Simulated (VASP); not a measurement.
# LiGe4N3 (P-3m1) in VASP: single point with PBE

Aim: the single point of LiGe4N3 with PBE.

All numbers are computed with VASP 6.6.1; they aren't measurements. Logs are shortened: lines on timing, memory, paths and dates and some standing lists are left out, and cuts for length are marked.

## (1) Starting point

Symmetry: P-3m1, No. 164, trigonal system. The conventional cell has a = 3.067 Å, b = 3.067 Å, c = 13.018 Å, α = 90.00°, β = 90.00°, γ = 120.00°. Li (site symmetry -3m) is surrounded by 6 N at 2.30 Å. Around Ge (site symmetry 3m) lie 3 N at 2.00 Å. Ge (site symmetry 3m) has 3 N at 2.23 Å as nearest neighbours. N (site symmetry 3m) has 3 Ge at 2.00 Å and 3 Li at 2.30 Å as nearest neighbours. N (site symmetry -3m) is surrounded by 6 Ge at 2.23 Å.

The cell was built by a generator and needn't be a form met in nature.

## (2) Single point, PBE

INCAR reads:

```
SYSTEM = LiGe4N3
  ALGO = Fast
  EDIFF = 1E-5
  ENCUT = 520
  GGA = PE
  ISIF = 2
  ISMEAR = 0
  LASPH = .TRUE.
  LCHARG = .FALSE.
  LREAL = Auto
  LWAVE = .FALSE.
  NBANDS = 47
  NELM = 80
  PREC = Normal
  SIGMA = 0.15
```

KPOINTS reads:

```
k-points
0
G
  8 8 2
  0 0 0
```

POSCAR reads:

```
LiGe4N3
1.0
    3.0666200000      0.0000000000      0.0000000000
   -1.5333100000      2.6557710000      0.0000000000
    0.0000000000      0.0000000000     13.0184000000
Li Ge N
1 4 3
Direct
    0.0000000000      0.0000000000      0.0000000000
    0.6666670000      0.3333330000      0.1851750000
    0.3333330000      0.6666670000      0.8148250000
    0.6666670000      0.3333330000      0.6044940000
    0.3333330000      0.6666670000      0.3955060000
    0.3333330000      0.6666670000      0.1131200000
    0.6666670000      0.3333330000      0.8868800000
    0.0000000000      0.0000000000      0.5000000000
```

Potentials or basis: VASP PAW PBE potentials, release 64 (Li_sv, Ge_d, N).

Command:

```console
cat potpaw_PBE.64/Li_sv/POTCAR potpaw_PBE.64/Ge_d/POTCAR potpaw_PBE.64/N/POTCAR > POTCAR
mpirun -np 1 vasp_std > vasp.out
```

OUTCAR:

```text
SYSTEM = LiGe4N3
   EDIFF = 1E-5
   ENCUT = 520
   GGA = PE
   ISIF = 2
   ISMEAR = 0
   LASPH = .TRUE.
   LREAL = Auto
   NELM = 80
   PREC = Normal

 ion  position               nearest neighbor table
   1  0.000  0.000  0.000-
   2  0.667  0.333  0.185-   6 2.00   6 2.00   6 2.00
   3  0.333  0.667  0.815-   7 2.00   7 2.00   7 2.00
   4  0.667  0.333  0.604-   8 2.23   8 2.23   8 2.23
   5  0.333  0.667  0.396-   8 2.23   8 2.23   8 2.23
   6  0.333  0.667  0.113-   2 2.00   2 2.00   2 2.00
   7  0.667  0.333  0.887-   3 2.00   3 2.00   3 2.00
   8  0.000  0.000  0.500-   4 2.23   5 2.23   4 2.23   5 2.23   4 2.23   5 2.23

  LATTYP: Found a hexagonal cell.
 ALAT       =     3.0666200000
 C/A-ratio  =     4.2451950356

  Lattice vectors:

 A1 = (   3.0666200000,   0.0000000000,   0.0000000000)
 A2 = (  -1.5333100000,   2.6557710000,   0.0000000000)
 A3 = (   0.0000000000,   0.0000000000,  13.0184000000)

Analysis of symmetry for initial positions (statically):
=====================================================================
 Subroutine PRICEL returns:
 Original cell was already a primitive cell.

 Routine SETGRP: Setting up the symmetry group for a
 hexagonal supercell.

 Subroutine GETGRP returns: Found 12 space group operations
 (whereof 12 operations were pure point group operations)
 out of a pool of 24 trial point group operations.

The static configuration has the point symmetry D_3d.

Analysis of symmetry for dynamics (positions and initial velocities):
=====================================================================
 Subroutine PRICEL returns:
 Original cell was already a primitive cell.

 Routine SETGRP: Setting up the symmetry group for a
 hexagonal supercell.

 Subroutine GETGRP returns: Found 12 space group operations
 (whereof 12 operations were pure point group operations)
 out of a pool of 24 trial point group operations.

The dynamic configuration has the point symmetry D_3d.

 Subroutine INISYM returns: Found 12 space group operations
 (whereof 12 operations are pure point group operations),
 and found     1 'primitive' translations

----------------------------------------------------------------------------------------

                                     Primitive cell

  volume of cell :     106.0250

  direct lattice vectors                    reciprocal lattice vectors
     3.066620000  0.000000000  0.000000000     0.326091919  0.188269245  0.000000000
    -1.533310000  2.655771000  0.000000000     0.000000000  0.376538489  0.000000000
     0.000000000  0.000000000 13.018400000     0.000000000  0.000000000  0.076814355

  length of vectors
     3.066620000  3.066620153 13.018400000     0.376538508  0.376538489  0.076814355

  position of ions in fractional coordinates (direct lattice)
     0.000000000  0.000000000  0.000000000
     0.666667000  0.333333000  0.185175000
     0.333333000  0.666667000  0.814825000
     0.666667000  0.333333000  0.604494000
     0.333333000  0.666667000  0.395506000
     0.333333000  0.666667000  0.113120000
     0.666667000  0.333333000  0.886880000
     0.000000000  0.000000000  0.500000000

  ion indices of the primitive-cell ions
   primitive index   ion index
                 1           1
                 2           2
                 3           3
                 4           4
                 5           5
                 6           6
                 7           7
                 8           8

----------------------------------------------------------------------------------------

 KPOINTS: k-points

Automatic generation of k-mesh.
 Grid dimensions read from file:
 generate k-points for:    8    8    2

 Generating k-lattice:

  Cartesian coordinates                     Fractional coordinates (reciprocal lattice)
     0.040761490  0.023533656  0.000000000     0.125000000  0.000000000  0.000000000
     0.000000000  0.047067311  0.000000000     0.000000000  0.125000000  0.000000000
     0.000000000  0.000000000  0.038407178     0.000000000  0.000000000  0.500000000

  Length of vectors
     0.047067313  0.047067311  0.038407178

  Shift w.r.t. Gamma in fractional coordinates (k-lattice)
     0.000000000  0.000000000  0.000000000

 Subroutine IBZKPT returns following result:
 ===========================================

 Found     20 irreducible k-points:

 Following reciprocal coordinates:
            Coordinates               Weight
  0.000000  0.000000  0.000000      1.000000
  0.125000  0.000000  0.000000      6.000000
  0.250000  0.000000  0.000000      6.000000
  0.375000  0.000000  0.000000      6.000000
  0.500000  0.000000  0.000000      3.000000
  0.125000  0.125000  0.000000      6.000000
[... 12 lines left out ...]
  0.250000  0.250000  0.500000      6.000000
  0.375000  0.250000  0.500000      6.000000
   k-points           NKPTS =     20   k-points in BZ     NKDIM =     20   number of bands    NBANDS=     47
   number of dos      NEDOS =    301   number of ions     NIONS =      8
   total plane-waves  NPLWV =  25920
   dimension x,y,z NGX =    18 NGY =   18 NGZ =   80
   dimension x,y,z NGXF=    36 NGYF=   36 NGZF=  160
   ions per type =               1   4   3
   NGX,Y,Z   is equivalent  to a cutoff of   9.76,  9.76, 10.22 a.u.
   NGXF,Y,Z  is equivalent  to a cutoff of  19.52, 19.52, 20.43 a.u.
 SYSTEM =  LiGe4N3
   PREC   = normal    normal or accurate (medium, high low for compatibility)
   ISTART =      0    job   : 0-new  1-cont  2-samecut
   ICHARG =      2    charge: 1-file 2-atom 10-const
   ISPIN  =      1    spin polarized calculation?
   LNONCOLLINEAR =      F non collinear calculations
   LSORBIT =      F    spin-orbit coupling
   LASPH  =      T    aspherical Exc in radial PAW
   ENCUT  =  520.0 eV  38.22 Ry    6.18 a.u.   5.70  5.70 24.21*2*pi/ulx,y,z
   NELM   =     80;   NELMIN=  2; NELMDL= -5     # of ELM steps
   EDIFF  = 0.1E-04   stopping-criterion for ELM
   LREAL  =      T    real-space projection
   EDIFFG = 0.1E-03   stopping-criterion for IOM
   NSW    =      0    number of steps for IOM
   IBRION =     -1    ionic relax: 0-MD 1-quasi-New 2-CG
   NFREE  =      0    steps in history (QN), initial steepest desc. (CG)
   ISIF   =      2    stress and relaxation
   ISYM   =      2    0-nonsym 1-usesym 2-fastsym
   POTIM  = 0.5000    time-step for ionic-motion
   TEBEG  =    0.0;   TEEND  =   0.0 temperature during run
   PSTRESS=    0.0 pullay stress
   NELECT =      74.0000    total number of electrons
   NUPDOWN=      -1.0000    fix difference up-down
   EMIN   =  10.00;   EMAX   =-10.00  energy-range for DOS
   EFERMI =   0.00;   METHOD = LEGACY
   ISMEAR =     0;   SIGMA  =   0.15  broadening in eV -4-tet -1-fermi 0-gaus
   EFERMI_NEDOS =   21; number of points for ismear=-14 and -15
   IALGO  =     68    algorithm
   IMIX   =      4    mixing-type and parameters
     AMIX     =   0.40;   BMIX     =  1.00
     AMIX_MAG =   1.60;   BMIX_MAG =  1.00
  volume/ion in A,a.u.               =      13.25        89.44
  Fermi-wavevector in a.u.,A,eV,Ry     =   1.452165  2.744194 28.691742  2.108784
  Thomas-Fermi vector in A             =   2.569579
   LORBIT       =      0    0 simple, 1 ext, 2 COOP (PROOUT), +10 PAW based schemes
   GGA     = PE    functional components
   LHFCALC =     F    Hartree Fock is set to
   AEXX    =    0.0000 exact exchange contribution
   IVDW    =     0    specifies the selected vdW correction
   LEPSILON=     F    determine dielectric tensor
   LRPA    =     F    only Hartree local field effects (RPA)
 non-spin polarized calculation
 RMM-DIIS sequential band-by-band and
 Gauss-broadening in eV      SIGMA  =   0.15
  energy-cutoff  :      520.00
  volume of cell :      106.02
 maximum number of plane-waves:      2881
   NGX = 11   NGY = 11   NGZ = 49

 number of electron      73.9999954 magnetization

 Free energy of the ion-electron system (eV)
  ---------------------------------------------------
  ext. energy  EPLUGINS =         0.00000000
  ---------------------------------------------------
  free energy    TOTEN  =       -43.68540052 eV

  energy without entropy =      -43.64237265  energy(sigma->0) =      -43.66388658

 E-fermi :   6.4233     XC(G=0): -11.1297

 val. band max:        6.3962807604   @ k =   0.3750   0.0000   0.0000
 cond. band min:       6.4292488346   @ k =   0.3750   0.2500   0.0000
 fundamental gap:      0.0329680743
 Fermi energy:         6.4232708568

 k-point     1 :       0.0000    0.0000    0.0000
  band No.  band energies     occupation
      1     -39.3489      2.00000
      2     -18.6530      2.00000
      3     -18.6530      2.00000
      4     -18.6469      2.00000
      5     -18.6469      2.00000
      6     -18.6397      2.00000
[... 39 lines left out ...]
     46      13.7132      0.00000
     47      14.9740      0.00000

 k-point     2 :       0.1250    0.0000    0.0000
  band No.  band energies     occupation
      1     -39.3470      2.00000
      2     -18.6576      2.00000
      3     -18.6499      2.00000
      4     -18.6424      2.00000
      5     -18.6367      2.00000
      6     -18.6331      2.00000
[... 39 lines left out ...]
     46      13.3036      0.00000
     47      14.6922      0.00000

 k-point     3 :       0.2500    0.0000    0.0000
  band No.  band energies     occupation
      1     -39.3424      2.00000
      2     -18.6714      2.00000
      3     -18.6584      2.00000
      4     -18.6328      2.00000
      5     -18.6210      2.00000
      6     -18.6183      2.00000
[... 39 lines left out ...]
     46      12.7359      0.00000
     47      13.6656      0.00000

 k-point     4 :       0.3750    0.0000    0.0000
  band No.  band energies     occupation
      1     -39.3378      2.00000
      2     -18.6872      2.00000
      3     -18.6673      2.00000
      4     -18.6511      2.00000
      5     -18.6252      2.00000
      6     -18.6146      2.00000
[... 739 lines left out ...]
     46      12.7202      0.00000
     47      12.9166      0.00000

 k-point    19 :       0.2500    0.2500    0.5000
  band No.  band energies     occupation
      1     -39.3359      2.00000
      2     -18.6737      2.00000
      3     -18.6410      2.00000
      4     -18.6344      2.00000
      5     -18.6333      2.00000
      6     -18.6182      2.00000
[... 39 lines left out ...]
     46      12.5617      0.00000
     47      13.2446      0.00000

 k-point    20 :       0.3750    0.2500    0.5000
  band No.  band energies     occupation
      1     -39.3345      2.00000
      2     -18.6752      2.00000
      3     -18.6367      2.00000
      4     -18.6339      2.00000
      5     -18.6257      2.00000
      6     -18.6230      2.00000
[... 39 lines left out ...]
     46      12.6634      0.00000
     47      13.6922      0.00000

------------------------ aborting loop because EDIFF is reached ----------------------------------------

  FORCE on cell =-STRESS in cart. coord.  units (eV):
  Direction    XX          YY          ZZ          XY          YZ          ZX
  --------------------------------------------------------------------------------------
  -------------------------------------------------------------------------------------
  Total       -0.0947779     -0.0947779     -0.0173986     -0.0000000      0.0000000     -0.0000000
  in kB       -1.4322189     -1.4322191     -0.2629165     -0.0000000      0.0000000     -0.0000000
  external PRESSURE =      -1.0424515 kB  Pullay stress =       0.0000000 kB

 VOLUME and BASIS-vectors are now :
 -----------------------------------------------------------------------------
  energy-cutoff  :      520.00
  volume of cell :      106.02
      direct lattice vectors                 reciprocal lattice vectors
     3.066620000  0.000000000  0.000000000     0.326091919  0.188269245  0.000000000
    -1.533310000  2.655771000  0.000000000     0.000000000  0.376538489  0.000000000
     0.000000000  0.000000000 13.018400000     0.000000000  0.000000000  0.076814355

 POSITION                                       TOTAL-FORCE (eV/Angst)
 -----------------------------------------------------------------------------------
      0.00000      0.00000      0.00000        -0.000000      0.000000     -0.000000
      1.53331      0.88526      2.41068        -0.000000     -0.000000      0.008355
     -0.00000      1.77051     10.60772        -0.000000      0.000000     -0.008355
      1.53331      0.88526      7.86954        -0.000000      0.000000      0.041751
     -0.00000      1.77051      5.14886         0.000000     -0.000000     -0.041751
     -0.00000      1.77051      1.47264        -0.000000     -0.000000      0.008033
      1.53331      0.88526     11.54576         0.000000      0.000000     -0.008033
      0.00000      0.00000      6.50920        -0.000000      0.000000     -0.000000
 -----------------------------------------------------------------------------------
    total drift:                                0.000000      0.000000      0.000000

  FREE ENERGIE OF THE ION-ELECTRON SYSTEM (eV)
  ---------------------------------------------------
  free  energy   TOTEN  =       -43.6854005152 eV

  energy  without entropy=      -43.6423726530  energy(sigma->0) =      -43.66388658
```

Wall time 6 min (1 thread of Intel Xeon Platinum 8375C at 2.90GHz (Ice Lake), shared host); peak memory 0.2 GiB.

Results:

| Property | Result |
| --- | --- |
| Free energy | -43.6854 eV |
| Largest force | 0.042 eV/Å |
| Band gap on the k mesh | none (metal or under the smearing width) |

Forces on the atoms (eV/Å):
```
Li   0.000  0.000  0.000
Ge   0.000  0.000  0.008
Ge   0.000  0.000 -0.008
Ge   0.000  0.000  0.042
Ge   0.000  0.000 -0.042
N    0.000  0.000  0.008
N    0.000  0.000 -0.008
N    0.000  0.000  0.000
```

Caveat: the cutoff is under 1.25 times the usual one of these potentials, so pressure, stress and relaxed cells hold a basis-set (Pulay) error.

The «fundamental gap» in VASP's log is the distance between the sampled levels on either side of the Fermi energy, which even a metal has on a finite mesh.

A second look at the settings:

There is a warning in the output of the VASP run above:

```
You have a (more or less) 'small supercell' and for smaller cells
it is recommended to use the reciprocal-space projection scheme!
The real-space optimization is not efficient for small cells and it
is also less accurate ...
Therefore, set LREAL=.FALSE. in the INCAR file.
```

LREAL = Auto evaluates the projectors on a real-space grid. That approximation is meant to save time in large cells, and LREAL = .FALSE. avoids its error.

The run was repeated with this line in the INCAR, and nothing else changed:

```
LREAL = .FALSE.
```

The warning no longer appears.

|  | first run | second run |
| --- | --- | --- |
| energy per atom, σ → 0 (eV) | -5.4580 | -5.4577 |
| pressure (GPa) | -0.10 | -0.06 |
| largest force on an atom (eV/Å) | 0.042 | 0.042 |

Here the changes are small in absolute terms, which could only be known by checking.

Both runs used VASP 6.6.1, the later one in a build with local bug fixes. The second took 140 s on one core of an Intel Xeon 6975P-C, on a shared host.
